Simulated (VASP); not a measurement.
A run of VASP 6.6.1 is set up as follows.

File POSCAR:

```
TePb
1.0
    0.0000000000      3.2678368520      3.2678368520
    3.2678368520      0.0000000000      3.2678368520
    3.2678368520      3.2678368520      0.0000000000
Pb Te
1 1
Direct
    0.0000000000      0.0000000000      0.0000000000
    0.5000000000      0.5000000000      0.5000000000
```

INCAR.step1

```
SYSTEM = TePb
PREC = Accurate
ENCUT = 500
EDIFF = 1E-8
ISMEAR = 0
SIGMA = 0.01
LREAL = .FALSE.
LASPH = .TRUE.
NELM = 100
ALGO = Normal
LWAVE = .TRUE.
LCHARG = .FALSE.
```

File INCAR.step2:

```
SYSTEM = TePb
PREC = Accurate
ENCUT = 500
EDIFF = 1E-8
ISMEAR = 0
SIGMA = 0.01
LREAL = .FALSE.
LASPH = .TRUE.
NELM = 1
ALGO = Exact
LWAVE = .TRUE.
LCHARG = .FALSE.
NBANDS = 41
LOPTICS = .TRUE.
ISTART = 1
```

Contents of INCAR.step3:

```
SYSTEM = TePb
PREC = Accurate
ENCUT = 500
EDIFF = 1E-8
ISMEAR = 0
SIGMA = 0.01
LREAL = .FALSE.
LASPH = .TRUE.
ALGO = EVGW0
LWAVE = .FALSE.
LCHARG = .FALSE.
NELMGW = 1
NBANDS = 41
ENCUTGW = 60.0
NOMEGA = 48
PRECFOCK = Fast
ISTART = 1
NBANDSGW = 19
```

KPOINTS

```
Automatic mesh
0
G
  2 2 2
  0 0 0
```

Potentials or basis: VASP PAW LDA potentials, release 64 (Pb_d_GW, Te_GW).

The run is started by

```sh
$ cat potpaw_LDA.64/Pb_d_GW/POTCAR potpaw_LDA.64/Te_GW/POTCAR > POTCAR
$ cp INCAR.step1 INCAR
$ mpirun -np 1 vasp_std > vasp.out
$ cp INCAR.step2 INCAR
$ mpirun -np 1 vasp_std > vasp.out
$ cp INCAR.step3 INCAR
$ mpirun -np 1 vasp_std > vasp.out
```

Question: Estimate the quasiparticle gap.

Answer: 1.15 eV.

Question: Estimate the least direct quasiparticle gap.

Answer: 1.15 eV.

Question: What does it give for the band gap on the k mesh, mean-field level?

Answer: 0.50 eV, direct.

Caveat: the k points lie up to 0.83 Å⁻¹ apart; screening cutoff and mesh are small and nothing is extrapolated, so the quasiparticle values aren't converged; spin-orbit coupling is left out, which moves the levels of the heavy elements. A k mesh can miss the band edges.

Run time: the VASP run behind this (2 atoms in its input) took 2.1 min of wall time on one MPI rank of AMD EPYC 7R13. The host was shared with other jobs, which can slow a run.

A closer look at the VASP input:

There is a warning in the output of the VASP run above:

```
Automatic setting of frequency mesh for GW failed. Frequency mesh
properly not suitable for determining QP energies. Consider
increasing number of kpoints.
```

The frequency grid, with NOMEGA = 48 and OMEGAMAX left to VASP, is too coarse for a Kohn–Sham gap of 0.50 eV. The warning speaks of k-points, but it appears when OMEGAMAX/NOMEGA is more than about half the Kohn–Sham gap, and a denser frequency grid ends it on the same k mesh.

The run was repeated with these lines in the INCAR, and nothing else changed:

```
NOMEGA = 144
OMEGAMAX = 30
```

The warning no longer appears. A third run, with NOMEGA = 240, tests whether that is enough.

|  | first run | second run | third run |
| --- | --- | --- | --- |
| quasiparticle gap (eV) | 1.15 | 0.83 | 0.84 |

The coarse grid made the gap 0.32 eV wider than the second run's. Refining further moves it by only 0.01 eV, so about 0.84 eV is the value to keep from these settings. The k mesh, the bands and the response cutoff are unchanged, so this says nothing about their convergence.

All runs used VASP 6.6.1, the later ones in a build with local bug fixes that don't change this comparison. The second took 64 s on one core of an Intel Xeon Platinum 8375C, on a shared host.
